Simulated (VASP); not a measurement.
# CdS (Hawleyite): a GW gap and what it depends on

Aim: test the GW correction to the gap of CdS (Hawleyite). The starting structure is a measured crystal structure from the Crystallography Open Database. Cell and atoms stay as given.

Main program and level: VASP 6.6.1; GW on LDA orbitals, with plane waves and PAW data sets made for GW.

### Step 1. Set-up

Symmetry: F-43m, No. 216, cubic system. Conventional cell: a = 5.833 Å, b = 5.833 Å, c = 5.833 Å, α = 90.00°, β = 90.00°, γ = 90.00°. Nearest to Cd lie 4 S at 2.53 Å. Nearest to S lie 4 Cd at 2.53 Å. Farther neighbours and most contacts between anions are not listed.

Coordinates:

```cif
data_structure
_symmetry_space_group_name_H-M 'P 1'
_symmetry_Int_Tables_number 1
_cell_length_a 4.1246
_cell_length_b 4.1246
_cell_length_c 4.1246
_cell_angle_alpha 60.000
_cell_angle_beta 60.000
_cell_angle_gamma 60.000
_cell_volume 49.62
loop_
_atom_site_label
_atom_site_type_symbol
_atom_site_fract_x
_atom_site_fract_y
_atom_site_fract_z
_atom_site_occupancy
Cd1 Cd 0.00000 0.00000 0.00000 1
S2 S 0.75000 0.75000 0.75000 1
```

### Step 2. G0W0 (response cutoff 100 eV, 3×3×3 mesh)

It reads the orbitals and their derivatives (WAVECAR and WAVEDER) of a run with the empty bands, which follows a ground-state run; neither is shown.

Contents of INCAR:

```
SYSTEM = CdS
PREC = Accurate
ENCUT = 300
ISMEAR = 0
SIGMA = 0.01
LREAL = .FALSE.
GGA = CA
NBANDS = 116
ALGO = EVGW0
NELMGW = 1
ENCUTGW = 100
NOMEGA = 40
PRECFOCK = Fast
NBANDSGW = 20
LWAVE = .FALSE.
LCHARG = .FALSE.
```

Contents of POSCAR:

```
CdS
1.0
    0.0000000000      2.9165000000      2.9165000000
    2.9165000000      0.0000000000      2.9165000000
    2.9165000000      2.9165000000      0.0000000000
Cd S
1 1
Direct
    0.0000000000      0.0000000000      0.0000000000
    0.7500000000      0.7500000000      0.7500000000
```

Contents of KPOINTS:

```
Automatic mesh
0
Gamma
3 3 3
0 0 0
```

The projector-augmented-wave data sets are Cd_GW and S_GW (LDA family, release 64).

On the command line:

```
> mpirun -np 4 vasp_std
```

Log:

```text
[banner, memory and clock lines left out]
running    4 mpi-ranks, on    1 nodes
 distrk:  each k-point on    4 cores,    1 groups
 distr:  one band on    1 cores,    4 groups

 POSCAR found type information on POSCAR CdS
 POSCAR found :  2 types and       2 ions
|                                                                             |
|           W    W    AA    RRRRR   N    N  II  N    N   GGGG   !!!           |
|           W    W   A  A   R    R  NN   N  II  NN   N  G    G  !!!           |
|           W    W  A    A  R    R  N N  N  II  N N  N  G       !!!           |
|           W WW W  AAAAAA  RRRRR   N  N N  II  N  N N  G  GGG   !            |
|           WW  WW  A    A  R   R   N   NN  II  N   NN  G    G                |
|           W    W  A    A  R    R  N    N  II  N    N   GGGG   !!!           |
|                                                                             |
|     The default for ENCUTGWSOFT is different in this version of VASP.       |
|     please manually set ENCUTGWSOFT =100 in the INCAR file.                 |
|                                                                             |

 LDA part: xc-table for (Slater(with rela. corr.)+CA(PZ))
 , standard interpolation
 found WAVECAR, reading the header
 POSCAR, INCAR and KPOINTS ok, starting setup
 FFT: planning ... GRIDC
 FFT: planning ... GRID_SOFT
 FFT: planning ... GRID
 reading WAVECAR
 the WAVECAR file was read successfully
 initial charge from wavefunction
 available memory per node:     64.33 GB, setting MAXMEM to     65870

 The Fermi energy was updated, please check that it is located mid-gap
 values below the HOMO (VB) or above the LUMO (CB) will cause erroneous energies
 E-fermi :   2.9293

 calculate exact exchange contribution
 the WAVEDER file was read successfully
energies w=
    0.000    0.000    0.352    0.000    0.701    0.000    1.047    0.000
    1.386    0.000    1.719    0.000    2.045    0.000    2.363    0.000
    2.674    0.000    2.980    0.000    3.279    0.000    3.574    0.000
    3.867    0.000    4.159    0.000    4.452    0.000    4.747    0.000
    5.047    0.000    5.355    0.000    5.672    0.000    6.001    0.000
    6.348    0.000    6.715    0.000    7.107    0.000    7.531    0.000
    7.996    0.000    8.509    0.000    9.084    0.000    9.739    0.000
   10.494    0.000   11.382    0.000   12.447    0.000   13.753    0.000
   15.400    0.000   17.547    0.000   20.465    0.000   24.663    0.000
   31.204    0.000   42.762    0.000   68.532    0.000  175.095    0.000
 responsefunction array rank=     116
 LDA part: xc-table for (Slater(with rela. corr.)+CA(PZ))
 , standard interpolation

 min. memory requirement per mpi rank     67.3 MB, per node    269.1 MB

 allocating  10 responsefunctions rank=   116
 shmem allocating  40 responsefunctions rank=   116
 response function shared by NCSHMEM nodes    1
 Doing           10  frequencies on each core in blocks of           40
NQ=   1    0.0000    0.0000    0.0000,
|.........|.........|.........|.........|.........|.........|.........|.........
 performed         70000 updates of chi_q(r,r)
[... 10 lines left out ...]
|.........|.........|.........|.........|.........|.........|.........|.........
 performed        503000 updates of chi_q(r,r)
 total number of BLAS operations         52.04 Gflops
 resolving degeneracies of screened two electron integrals

 calculate QP shifts <psi_nk| G(iteration)W_0 |psi_nk>: iteration 1
 entering main loop
```

Elapsed: 8 s, on 4 MPI ranks of Intel Xeon 6975P-C (Granite Rapids), shared host; peak memory 0.51 GiB.

Lines that name or quote the potential files are left out of all logs, and their timing lines are given in words.

From OUTCAR (step 2):

```text
ion  position               nearest neighbor table
   1  0.000  0.000  0.000-   2 2.53   2 2.53   2 2.53   2 2.53
   2  0.750  0.750  0.750-   1 2.53   1 2.53   1 2.53   1 2.53

  LATTYP: Found a face centered cubic cell.
 ALAT       =     5.8330000000

 Subroutine GETGRP returns: Found 24 space group operations
 (whereof 24 operations were pure point group operations)

The static configuration has the point symmetry T_d .

 Found      4 irreducible k-points:

   k-points           NKPTS =      4   k-points in BZ     NKDIM =     27   number of bands    NBANDS=    116

   dimension x,y,z NGX =    24 NGY =   24 NGZ =   24
   dimension x,y,z NGXF=    48 NGYF=   48 NGZF=   48

   ENCUT  =  300.0 eV  22.05 Ry    4.70 a.u.   5.82  5.82  5.82*2*pi/ulx,y,z

   NELECT =      18.0000    total number of electrons

  energy-cutoff  :      300.00
  volume of cell :       49.62
      direct lattice vectors                 reciprocal lattice vectors
     0.000000000  2.916500000  2.916500000    -0.171438368  0.171438368  0.171438368
     2.916500000  0.000000000  2.916500000     0.171438368 -0.171438368  0.171438368
     2.916500000  2.916500000  0.000000000     0.171438368  0.171438368 -0.171438368

 k-points in reciprocal lattice and weights: Automatic mesh
   0.00000000  0.00000000  0.00000000       0.037
   0.33333333  0.00000000  0.00000000       0.296
   0.33333333  0.33333333  0.00000000       0.222
  -0.33333333  0.33333333  0.00000000       0.444

 E-fermi :   2.9293

 QP shifts <psi_nk| G(iteration)W_0 |psi_nk>: iteration 1
 for sc-GW calculations column KS-energies equals QP-energies in previous step
 and V_xc(KS)=  KS-energies - (<T + V_ion + V_H > + <T+V_H+V_ion>^1  + <V_x>^1)
 k-point   1 :       0.0000    0.0000    0.0000
  band No.  KS-energies  QP-energies   sigma(KS)   V_xc(KS)     V^pw_x(r,r')   Z            occupation Imag(sigma)
    ...
      6      -4.8446      -6.6613     -18.1249     -15.5296     -23.1297       0.7000       2.0000       0.3224
      7       2.5173       2.0988     -14.4868     -13.9086     -16.8583       0.7237       2.0000       0.2046
      8       2.5173       2.0988     -14.4868     -13.9086     -16.8583       0.7237       2.0000       0.2046
      9       2.5173       2.0988     -14.4868     -13.9086     -16.8583       0.7237       2.0000       0.2046
     10       3.3413       3.7529      -9.8088     -10.3536      -5.7211       0.7554       0.0000      -0.0739
     11       8.7942       9.3713      -9.4214     -10.1916      -4.8595       0.7493       0.0000      -0.0983
     12       8.7942       9.3713      -9.4214     -10.1916      -4.8595       0.7493       0.0000      -0.0983
     13       8.7942       9.3713      -9.4214     -10.1916      -4.8595       0.7493       0.0000      -0.0983
    ...

 k-point   2 :       0.3333    0.0000    0.0000
  band No.  KS-energies  QP-energies   sigma(KS)   V_xc(KS)     V^pw_x(r,r')   Z            occupation Imag(sigma)
    ...
      6      -4.8280      -6.6468     -18.1433     -15.5497     -23.1615       0.7013       2.0000       0.3252
      7      -1.0162      -1.5715     -12.7974     -12.0126     -15.6703       0.7075       2.0000       0.2478
      8       1.9185       1.4764     -14.0539     -13.4409     -16.5016       0.7213       2.0000       0.2066
      9       1.9185       1.4764     -14.0539     -13.4409     -16.5016       0.7213       2.0000       0.2066
     10       5.2048       5.6852      -9.9407     -10.5785      -5.6678       0.7531       0.0000      -0.0773
     11       8.9577       9.4494      -9.7752     -10.4463      -5.1347       0.7327       0.0000      -0.1314
     12       9.3512       9.9024      -9.4277     -10.1676      -4.7929       0.7449       0.0000      -0.1122
     13       9.3512       9.9024      -9.4277     -10.1676      -4.7929       0.7449       0.0000      -0.1122
    ...

 k-point   3 :       0.3333    0.3333    0.0000
  band No.  KS-energies  QP-energies   sigma(KS)   V_xc(KS)     V^pw_x(r,r')   Z            occupation Imag(sigma)
    ...
      6      -4.7348      -6.4203     -17.6601     -15.2495     -22.6850       0.6992       2.0000       0.3593
      7      -0.6981      -1.2580     -13.3736     -12.5867     -16.1557       0.7114       2.0000       0.2401
      8       1.0038       0.5283     -13.3696     -12.7044     -15.9564       0.7147       2.0000       0.2087
      9       1.0038       0.5283     -13.3696     -12.7044     -15.9564       0.7147       2.0000       0.2087
     10       6.0636       6.3992      -8.8549      -9.2981      -4.7758       0.7573       0.0000      -0.0956
     11       6.7381       7.2753     -10.3329     -11.0514      -5.9123       0.7478       0.0000      -0.0810
     12      10.5936      10.9909      -9.0058      -9.5423      -4.2714       0.7406       0.0000      -0.1705
     13      11.3759      11.9997      -9.9943     -10.8523      -4.8246       0.7270       0.0000      -0.2001
    ...

 k-point   4 :      -0.3333    0.3333    0.0000
  band No.  KS-energies  QP-energies   sigma(KS)   V_xc(KS)     V^pw_x(r,r')   Z            occupation Imag(sigma)
    ...
      6      -4.2694      -5.9250     -17.9677     -15.6060     -23.0204       0.7010       2.0000       0.3641
      7      -1.5392      -2.0313     -12.5261     -11.8240     -15.4667       0.7009       2.0000       0.2764
      8      -0.1452      -0.6788     -12.5004     -11.7499     -15.1891       0.7109       2.0000       0.2175
      9       1.1816       0.7136     -13.5246     -12.8704     -16.0854       0.7155       2.0000       0.2082
     10       6.6854       7.1458      -9.6225     -10.2354      -5.2803       0.7512       0.0000      -0.0896
     11       8.0619       8.5983     -10.3339     -11.0638      -5.8058       0.7348       0.0000      -0.1137
     12      10.1791      10.6443      -9.5546     -10.1864      -4.8697       0.7363       0.0000      -0.1535
     13      10.7501      11.3346      -9.6598     -10.4571      -4.6850       0.7330       0.0000      -0.1628
    ...
```

G0W0 (response cutoff 100 eV, 3×3×3 mesh): the quasiparticle gap on this mesh is 1.654 eV, +0.830 eV from the LDA gap on the same points, with 116 bands.

### Step 3. G0W0 (response cutoff 160 eV, 3×3×3 mesh)

It reads the orbitals and their derivatives (WAVECAR and WAVEDER) of a run with the empty bands, which follows a ground-state run; neither is shown.

INCAR: that of step 2 with these lines changed.

```diff
@@ -7,6 +7,6 @@
 GGA = CA
-NBANDS = 116
+NBANDS = 232
 ALGO = EVGW0
 NELMGW = 1
-ENCUTGW = 100
+ENCUTGW = 160
 NOMEGA = 40
```

POSCAR is that of step 2.

KPOINTS is that of step 2.

On the command line:

```
> mpirun -np 4 vasp_std
```

Log:

```text
[banner, memory and clock lines left out]
running    4 mpi-ranks, on    1 nodes
[...]
|                                                                             |
|           W    W    AA    RRRRR   N    N  II  N    N   GGGG   !!!           |
|           W    W   A  A   R    R  NN   N  II  NN   N  G    G  !!!           |
|           W    W  A    A  R    R  N N  N  II  N N  N  G       !!!           |
|           W WW W  AAAAAA  RRRRR   N  N N  II  N  N N  G  GGG   !            |
|           WW  WW  A    A  R   R   N   NN  II  N   NN  G    G                |
|           W    W  A    A  R    R  N    N  II  N    N   GGGG   !!!           |
|                                                                             |
|     The default for ENCUTGWSOFT is different in this version of VASP.       |
|     please manually set ENCUTGWSOFT =160 in the INCAR file.                 |
|                                                                             |

 LDA part: xc-table for (Slater(with rela. corr.)+CA(PZ))
[...]
min. memory requirement per mpi rank    122.8 MB, per node    491.0 MB

 allocating  10 responsefunctions rank=   260
 shmem allocating  40 responsefunctions rank=   260
 response function shared by NCSHMEM nodes    1
 Doing           10  frequencies on each core in blocks of           40
NQ=   1    0.0000    0.0000    0.0000,
|.........|.........|.........|.........|.........|.........|.........|.........
 performed        145000 updates of chi_q(r,r)
[... 10 lines left out ...]
|.........|.........|.........|.........|.........|.........|.........|.........
 performed       1026000 updates of chi_q(r,r)
 total number of BLAS operations        441.44 Gflops
 resolving degeneracies of screened two electron integrals

 calculate QP shifts <psi_nk| G(iteration)W_0 |psi_nk>: iteration 1
 entering main loop
[key lines of the parts left out:]
E-fermi :   2.9293
```

Elapsed: 17 s, on 4 MPI ranks; peak memory 0.76 GiB; 65 s of CPU time.

Parts of OUTCAR (step 3):

```text
 QP shifts <psi_nk| G(iteration)W_0 |psi_nk>: iteration 1
 for sc-GW calculations column KS-energies equals QP-energies in previous step
 and V_xc(KS)=  KS-energies - (<T + V_ion + V_H > + <T+V_H+V_ion>^1  + <V_x>^1)
 k-point   1 :       0.0000    0.0000    0.0000
  band No.  KS-energies  QP-energies   sigma(KS)   V_xc(KS)     V^pw_x(r,r')   Z            occupation Imag(sigma)
    ...
      6      -4.8446      -6.8221     -18.3601     -15.5296     -23.1297       0.6986       2.0000       0.0078
      7       2.5173       1.8722     -14.8024     -13.9086     -16.8583       0.7218       2.0000      -0.0661
      8       2.5173       1.8722     -14.8024     -13.9086     -16.8583       0.7218       2.0000      -0.0661
      9       2.5173       1.8722     -14.8024     -13.9086     -16.8583       0.7218       2.0000      -0.0661
     10       3.3413       3.5827     -10.0337     -10.3536      -5.7211       0.7542       0.0000      -0.3335
     11       8.7942       9.2432      -9.5917     -10.1916      -4.8595       0.7485       0.0000      -0.2959
     12       8.7942       9.2432      -9.5917     -10.1916      -4.8595       0.7485       0.0000      -0.2959
     13       8.7942       9.2432      -9.5917     -10.1916      -4.8595       0.7485       0.0000      -0.2959
    ...

[... 1 part as in an earlier step ...]

[... 2 further parts left out ...]
[key lines of the parts left out:]
E-fermi :   2.9293
```

G0W0 (response cutoff 160 eV, 3×3×3 mesh): the quasiparticle gap on this mesh is 1.710 eV, +0.887 eV from the LDA gap on the same points, with 232 bands.

### Step 4. G0W0 (response cutoff 240 eV, 3×3×3 mesh)

It reads the orbitals and their derivatives (WAVECAR and WAVEDER) of a run with the empty bands, which follows a ground-state run; neither is shown.

INCAR: that of step 3 with these lines changed.

```diff
@@ -7,6 +7,6 @@
 GGA = CA
-NBANDS = 232
+NBANDS = 420
 ALGO = EVGW0
 NELMGW = 1
-ENCUTGW = 160
+ENCUTGW = 240
 NOMEGA = 40
```

POSCAR is that of step 3.

KPOINTS is that of step 3.

On the command line:

```
> mpirun -np 4 vasp_std
```

Log:

```text
[banner, memory and clock lines left out]
running    4 mpi-ranks, on    1 nodes
[...]
|                                                                             |
|           W    W    AA    RRRRR   N    N  II  N    N   GGGG   !!!           |
|           W    W   A  A   R    R  NN   N  II  NN   N  G    G  !!!           |
|           W    W  A    A  R    R  N N  N  II  N N  N  G       !!!           |
|           W WW W  AAAAAA  RRRRR   N  N N  II  N  N N  G  GGG   !            |
|           WW  WW  A    A  R   R   N   NN  II  N   NN  G    G                |
|           W    W  A    A  R    R  N    N  II  N    N   GGGG   !!!           |
|                                                                             |
|     The default for ENCUTGWSOFT is different in this version of VASP.       |
|     please manually set ENCUTGWSOFT =240 in the INCAR file.                 |
|                                                                             |

 LDA part: xc-table for (Slater(with rela. corr.)+CA(PZ))
[...]
min. memory requirement per mpi rank    234.7 MB, per node    938.8 MB

 allocating  10 responsefunctions rank=   432
 shmem allocating  40 responsefunctions rank=   432
 response function shared by NCSHMEM nodes    1
 Doing           10  frequencies on each core in blocks of           40
NQ=   1    0.0000    0.0000    0.0000,
|.........|.........|.........|.........|.........|.........|.........|.........
 performed        266000 updates of chi_q(r,r)
[... 7 lines left out ...]
 performed       1253000 updates of chi_q(r,r)
 total number of BLAS operations       1792.10 Gflops
NQ=   4   -0.3333    0.3333    0.0000,
|.........|.........|.........|.........|.........|.........|.........|.........
 performed       1872000 updates of chi_q(r,r)
 total number of BLAS operations       2637.78 Gflops
 resolving degeneracies of screened two electron integrals

 calculate QP shifts <psi_nk| G(iteration)W_0 |psi_nk>: iteration 1
 entering main loop
[key lines of the parts left out:]
E-fermi :   2.9293
```

The job ended after 50 s (4 MPI ranks; peak memory 1.2 GiB; 3.3 min of CPU time).

OUTCAR, selected parts (step 4):

```text
 QP shifts <psi_nk| G(iteration)W_0 |psi_nk>: iteration 1
 for sc-GW calculations column KS-energies equals QP-energies in previous step
 and V_xc(KS)=  KS-energies - (<T + V_ion + V_H > + <T+V_H+V_ion>^1  + <V_x>^1)
 k-point   1 :       0.0000    0.0000    0.0000
  band No.  KS-energies  QP-energies   sigma(KS)   V_xc(KS)     V^pw_x(r,r')   Z            occupation Imag(sigma)
    ...
      6      -4.8446      -6.9467     -18.5464     -15.5296     -23.1297       0.6968       2.0000       0.0812
      7       2.5173       1.7233     -15.0080     -13.9086     -16.8583       0.7222       2.0000      -0.1448
      8       2.5173       1.7233     -15.0080     -13.9086     -16.8583       0.7222       2.0000      -0.1448
      9       2.5173       1.7233     -15.0080     -13.9086     -16.8583       0.7222       2.0000      -0.1448
     10       3.3413       3.4841     -10.1646     -10.3536      -5.7211       0.7553       0.0000      -0.3119
     11       8.7942       9.1784      -9.6768     -10.1916      -4.8595       0.7463       0.0000      -0.3085
     12       8.7942       9.1784      -9.6768     -10.1916      -4.8595       0.7463       0.0000      -0.3085
     13       8.7942       9.1784      -9.6768     -10.1916      -4.8595       0.7463       0.0000      -0.3085
    ...

[... 1 part as in an earlier step ...]

[... 2 further parts left out ...]
[key lines of the parts left out:]
E-fermi :   2.9293
```

G0W0 (response cutoff 240 eV, 3×3×3 mesh): the quasiparticle gap on this mesh is 1.761 eV, +0.937 eV from the LDA gap on the same points, with 420 bands.

### A fault in the set-up: too few frequencies

VASP gave no warning about it, but the frequency grid of the run of step 4 is coarse. NOMEGA = 40 has to cover frequencies up to 266 eV, and near 10 eV its points are 0.78 eV apart. A coarse grid also brings a wide broadening, because the default CSHIFT goes as OMEGAMAX/NOMEGA, and that shifts the quasiparticle levels.

The rerun takes more frequencies, sets the end of the grid's dense part (OMEGAMAX), and fixes CSHIFT so that grid and broadening can be tested one at a time. After a fresh ground state and empty bands, the GW step runs with these changes:

```diff
-NOMEGA = 40
+NOMEGA = 384
+MAXMEM = 1400
+OMEGAMAX = 30
+CSHIFT = 0.2
```

MAXMEM only caps each rank's memory. Started by `mpirun -np 15 vasp_std`, it gives these band edges in OUTCAR:

```text
 k-point   1 :       0.0000    0.0000    0.0000
  band No.  KS-energies  QP-energies   sigma(KS)   V_xc(KS)     V^pw_x(r,r')   Z            occupation Imag(sigma)
    ...
      9       2.5173       1.8342     -14.8713     -13.9086     -16.8583       0.7096       2.0000       0.0312
     10       3.3413       3.5248     -10.1041     -10.3536      -5.7211       0.7353       0.0000      -0.0691
```

One finer run alone wouldn't show convergence, so it is part of a series:

| run | NOMEGA | OMEGAMAX (eV) | CSHIFT (eV) | spacing near 10 eV (eV) | gap (eV) | wall time |
| --- | --- | --- | --- | --- | --- | --- |
| first run | 40 | default | default | 0.78 | 1.761 | 50 s |
| the same again | 40 | default | default | 0.78 | 1.761 | 28 s |
| test | 192 | 30 | 0.4 | 0.30 | 1.749 | 56 s |
| test | 192 | 30 | 0.2 | 0.30 | 1.699 | 58 s |
| rerun | 384 | 30 | 0.2 | 0.15 | 1.691 | 95 s |
| test | 384 | 30 | 0.1 | 0.15 | 1.684 | 96 s |

Doubling the grid from 192 to 384 points moves the gap by 8 meV. Halving the broadening from 0.4 to 0.2 eV moves it by 51 meV, and halving it again by 7 meV. That leaves about 0.03 eV of doubt from the frequency integration. Differences are taken before rounding. The first run was on 4 MPI ranks of Intel Xeon 6975P-C (Granite Rapids), shared host. The new runs used another build of VASP 6.6.1, on 15 MPI ranks of AMD EPYC (Zen 3) in a virtual machine, shared host.

Each of these GW runs was repeated in this way:

| run | first gap (eV) | rerun (eV) | change (eV) | NOMEGA | last doubling (eV) | wall time, on various hosts |
| --- | --- | --- | --- | --- | --- | --- |
| G0W0 on LDA, 116 bands, ENCUTGW 100 eV (step 2) | 1.654 | 1.609 | -0.045 | 40 → 384 | -0.001 | 8 s (4 ranks) → 13 s (4 ranks) |
| G0W0 on LDA, 232 bands, ENCUTGW 160 eV (step 3) | 1.710 | 1.654 | -0.056 | 40 → 384 | -0.003 | 17 s (4 ranks) → 39 s (4 ranks) |
| G0W0 on LDA, 420 bands, ENCUTGW 240 eV (step 4) | 1.761 | 1.691 | -0.070 | 40 → 384 | -0.008 | 50 s (4 ranks) → 95 s (15 ranks) |

The coarse grids put every gap too high, by 0.04 to 0.07 eV. The reruns' values replace them. Differences between these gaps change by up to 0.025 eV. Anything else that rests on VASP's first quasiparticle levels still carries the first grid's error. The reruns keep the bands, response cutoff and k mesh of the first, so they say nothing about convergence in those.

(Continued in part 2 of 2.)

[Lines on the potential files, build, host, timing and source positions are cut from VASP's logs without a mark.]

[Logs are printed without paths, hosts, clocks, repeated set-up lines and the standing remarks that a program may print on its own settings, such as how far it seeks lower states.]

[Hosts, paths, dates, database ids (printed as entryN), source tags and the programs' standing remarks are cut or masked in the printed files.]
